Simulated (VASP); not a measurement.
# Te (Pm-3n) in VASP: a series of runs, part 2 of 2

VASP 6.6.1.

## Step 4: Relaxation of cell and atoms, PBE

This run uses another cell than the first one, of 28.84 Å³/atom, 0.987 times its volume.

INCAR

```
PREC = Accurate ; ENCUT = 600
EDIFF = 1E-6 ; ISMEAR = -1
SIGMA = 0.1 ; LREAL = False
LASPH = True ; NELM = 60
ALGO = Normal ; ISIF = 3
LWAVE = False ; LCHARG = False
GGA = PE ; IBRION = 2
NSW = 80 ; EDIFFG = -0.01
```

KPOINTS

```
regular mesh
0
Gamma
  4 4 4
```

POSCAR

```
Te
1.0
    6.1330711348      0.0000000000      0.0000000000
    0.0000000000      6.1330711348      0.0000000000
    0.0000000000      0.0000000000      6.1330711348
Te
8
Direct
    0.0000000000      0.0000000000      0.0000000000
    0.5000000000      0.5000000000      0.5000000000
    0.2500000000      0.0000000000      0.5000000000
    0.7500000000      0.0000000000      0.5000000000
    0.5000000000      0.2500000000      0.0000000000
    0.5000000000      0.7500000000      0.0000000000
    0.0000000000      0.5000000000      0.2500000000
    0.0000000000      0.5000000000      0.7500000000
```

Potentials or basis: VASP PAW PBE potentials, release 64 (Te).

On the command line:

```console
$ cat potpaw_PBE.64/Te/POTCAR > POTCAR
$ mpirun -np 1 vasp_std > vasp.out
```

OUTCAR:

```text
PREC = Accurate
   ENCUT = 600
   EDIFF = 1E-6
   ISMEAR = -1
   LREAL = False
   LASPH = True
   NELM = 60
   ISIF = 3
   GGA = PE
   IBRION = 2
   NSW = 80
   EDIFFG = -0.01

 ion  position               nearest neighbor table
   1  0.000  0.000  0.000-   3 3.43   4 3.43   5 3.43   6 3.43   7 3.43   8 3.43   3 3.43   4 3.43
                             7 3.43   8 3.43   5 3.43   6 3.43
   2  0.500  0.500  0.500-   3 3.43   4 3.43   5 3.43   6 3.43   7 3.43   8 3.43   5 3.43   6 3.43
                             3 3.43   4 3.43   7 3.43   8 3.43
   3  0.250  0.000  0.500-   4 3.07   4 3.07   1 3.43   1 3.43   2 3.43   2 3.43
   4  0.750  0.000  0.500-   3 3.07   3 3.07   1 3.43   1 3.43   2 3.43   2 3.43
   5  0.500  0.250  0.000-   6 3.07   6 3.07   1 3.43   2 3.43   2 3.43   1 3.43
   6  0.500  0.750  0.000-   5 3.07   5 3.07   1 3.43   2 3.43   2 3.43   1 3.43
   7  0.000  0.500  0.250-   8 3.07   8 3.07   1 3.43   2 3.43   1 3.43   2 3.43
   8  0.000  0.500  0.750-   7 3.07   7 3.07   1 3.43   2 3.43   1 3.43   2 3.43

  LATTYP: Found a simple cubic cell.
 ALAT       =     6.1330711348

  Lattice vectors:

 A1 = (   6.1330711348,   0.0000000000,   0.0000000000)
[... 187 lines left out ...]
  band No.  band energies     occupation
      1      -6.1791      2.00000
      2      -3.9015      2.00000
      3      -3.9015      2.00000
      4      -3.7703      2.00000
      5      -2.2892      2.00000
      6      -2.2473      2.00000
[... 392 lines left out ...]
--------------------------------------- Ionic step        3  -------------------------------------------

 number of electron      47.9999988 magnetization

 Free energy of the ion-electron system (eV)
  ---------------------------------------------------
  ext. energy  EPLUGINS =         0.00000000
  ---------------------------------------------------
  free energy    TOTEN  =       -21.50398297 eV

  energy without entropy =      -21.17707623  energy(sigma->0) =      -21.34052960

 E-fermi :   7.4211     XC(G=0):  -9.9625

 val. band max:        7.3775232475   @ k =   0.2500   0.2500   0.2500
 cond. band min:       7.4417855882   @ k =   0.2500   0.2500   0.0000
 fundamental gap:      0.0642623407
 Fermi energy:         7.4210585253

 k-point     1 :       0.0000    0.0000    0.0000
  band No.  band energies     occupation
      1      -6.2508      2.00000
      2      -4.0230      2.00000
      3      -4.0230      2.00000
      4      -3.8944      2.00000
      5      -2.4557      2.00000
      6      -2.3974      2.00000
[... 344 lines left out ...]
  FREE ENERGIE OF THE ION-ELECTRON SYSTEM (eV)
  ---------------------------------------------------
  free  energy   TOTEN  =       -21.5039829687 eV

  energy  without entropy=      -21.1770762280  energy(sigma->0) =      -21.34052960

 reached required accuracy - stopping structural energy minimisation
```

OSZICAR:

```text
N       E                     dE             d eps       ncg     rms          rms(c)
DAV:   1     0.255425274413E+03    0.25543E+03   -0.19494E+04   580   0.152E+03
DAV:   2    -0.102211028578E+01   -0.25645E+03   -0.25113E+03   753   0.203E+02
DAV:   3    -0.206894567350E+02   -0.19667E+02   -0.18973E+02   654   0.589E+01
[... 26 lines left out ...]
DAV:   3    -0.215042086423E+02    0.34883E-03   -0.25110E-04   646   0.640E-02    0.914E-02
DAV:   4    -0.215039882041E+02    0.22044E-03   -0.41629E-04   580   0.720E-02    0.594E-02
DAV:   5    -0.215039852331E+02    0.29711E-05   -0.30811E-05   652   0.216E-02    0.678E-02
DAV:   6    -0.215039832679E+02    0.19652E-05   -0.65345E-07   305   0.535E-03    0.187E-02
DAV:   7    -0.215039829687E+02    0.29915E-06   -0.19872E-07   300   0.260E-03
   3 F= -.21503983E+02 E0= -.21340530E+02  d E =-.555441E-02
```

CONTCAR:

```text
Te
   1.00000000000000
     6.1581284153055593    0.0000000000000000   -0.0000000000000000
    -0.0000000000000000    6.1581284153055593    0.0000000000000000
     0.0000000000000000   -0.0000000000000000    6.1581284153055593
  Te
     8
Direct
     0.0000000000000000    0.0000000000000000    0.0000000000000000
     0.5000000000000000    0.5000000000000000    0.5000000000000000
     0.2500000000000000    0.0000000000000000    0.5000000000000000
     0.7500000000000000    0.0000000000000000    0.5000000000000000
     0.5000000000000000    0.2500000000000000    0.0000000000000000
     0.5000000000000000    0.7500000000000000    0.0000000000000000
     0.0000000000000000    0.5000000000000000    0.2500000000000000
     0.0000000000000000    0.5000000000000000    0.7500000000000000

  0.00000000E+00  0.00000000E+00  0.00000000E+00
  0.00000000E+00  0.00000000E+00  0.00000000E+00
  0.00000000E+00  0.00000000E+00  0.00000000E+00
  0.00000000E+00  0.00000000E+00  0.00000000E+00
  0.00000000E+00  0.00000000E+00  0.00000000E+00
  0.00000000E+00  0.00000000E+00  0.00000000E+00
  0.00000000E+00  0.00000000E+00  0.00000000E+00
  0.00000000E+00  0.00000000E+00  0.00000000E+00
```

Wall time 3.7 min (1 thread of Intel Xeon Platinum 8259CL at 2.50GHz (Skylake/Cascade Lake), shared host); peak memory 0.37 GiB.

Results:

```yaml
Free_energy: -21.5040 eV
Relaxed_volume: 29.19 Å³/atom
Relaxed_cell: a = 6.158 Å, b = 6.158 Å, c = 6.158 Å, α = 90.00°, β = 90.00°, γ = 90.00°
Space_group_after_relaxing_to_0.05_Å: Pm-3n (No. 223)
Energy_gained_by_relaxing: 0.7 meV/atom
Ionic_steps: 3
Pressure_after_relaxing: 0.0 GPa
```

Step by step:
```
step  energy change (eV)  largest force (eV/Å)  pressure (GPa)  volume (Å³)
   1              0.0000                0.0000            0.64       230.69
   2             -0.0049                0.0000           -0.21       234.54
   3             -0.0056                0.0000            0.00       233.53
```

Final structure:
```
Te
1.0
     6.15813    0.00000    0.00000
     0.00000    6.15813    0.00000
     0.00000    0.00000    6.15813
Te
8
Direct
  0.00000 0.00000 0.00000
  0.50000 0.50000 0.50000
  0.25000 0.00000 0.50000
  0.75000 0.00000 0.50000
  0.50000 0.25000 0.00000
  0.50000 0.75000 0.00000
  0.00000 0.50000 0.25000
  0.00000 0.50000 0.75000
```

Caveat: the bands computed are all filled at some k points, so no gap is given; spin-orbit coupling is left out, which moves the levels of the heavy elements.

## Step 5: Overview

| task | cell | k mesh | cutoff (eV) | gap on the mesh (eV) | pressure (GPa) |
| --- | --- | --- | --- | --- | --- |
| single point | a = 6.160 Å, 8 atoms | 4 × 4 × 4 | 520 | none | -0.1 |
| single point | a = 6.160 Å, 8 atoms | 6 × 6 × 6 | 520 | none | -0.4 |
| relaxation of cell and atoms | relaxed from a = 6.133 Å, 8 atoms | 4 × 4 × 4 | 600 | - | 0.0 |

Alike in all rows: level PBE; potentials or basis VASP PAW PBE potentials, release 64 (Te); no spin polarisation; smearing fermi-dirac 0.1 eV.

Caveats: spin-orbit coupling is left out, which moves the levels of the heavy elements; the bands computed are all filled at some k points, so no gap is given (some runs).

Absolute energies hang on the potentials; compare differences alone.

Refining the calculation:

The output of one of the VASP runs behind these results (Te, PBE, 4×4×4 mesh) holds a warning:

```
Your highest band is occupied at some k-points! Unless you are
performing a calculation for an insulator or semiconductor, without
unoccupied bands, you have included TOO FEW BANDS!! Please increase
the parameter NBANDS in file INCAR to ensure that the highest band
is unoccupied at all k-points. It is always recommended to include
a few unoccupied bands to accelerate the convergence of
molecular-dynamics runs (even for insulators or semiconductors),
since the presence of unoccupied bands improves wavefunction
prediction and helps to suppress 'band-crossings'.
```

With 29 bands the highest one wasn't always empty. A run without an empty band can't tell whether further states should be occupied, and if they should, its results are off.

So the calculation was run again with this line in the INCAR, and nothing else changed:

```
NBANDS = 41
```

The warning no longer appears.

|  | first run | second run |
| --- | --- | --- |
| energy per atom, σ → 0 (eV) | -2.6676 | -2.6715 |
| relaxed volume per atom (Å³) | 29.19 | 29.16 |
| relaxed length of the first cell vector (Å) | 6.158 | 6.156 |

With the change the energy per atom falls by 0.0039 eV. As far as this setting goes, the second run's values are the better ones. The other settings and the input cell are as before, and weren't tested.

Both runs used VASP 6.6.1, the later one in a build with local bug fixes that don't change this comparison. The second took 233 s on one core of an Intel Xeon Platinum 8259CL, on a shared host.
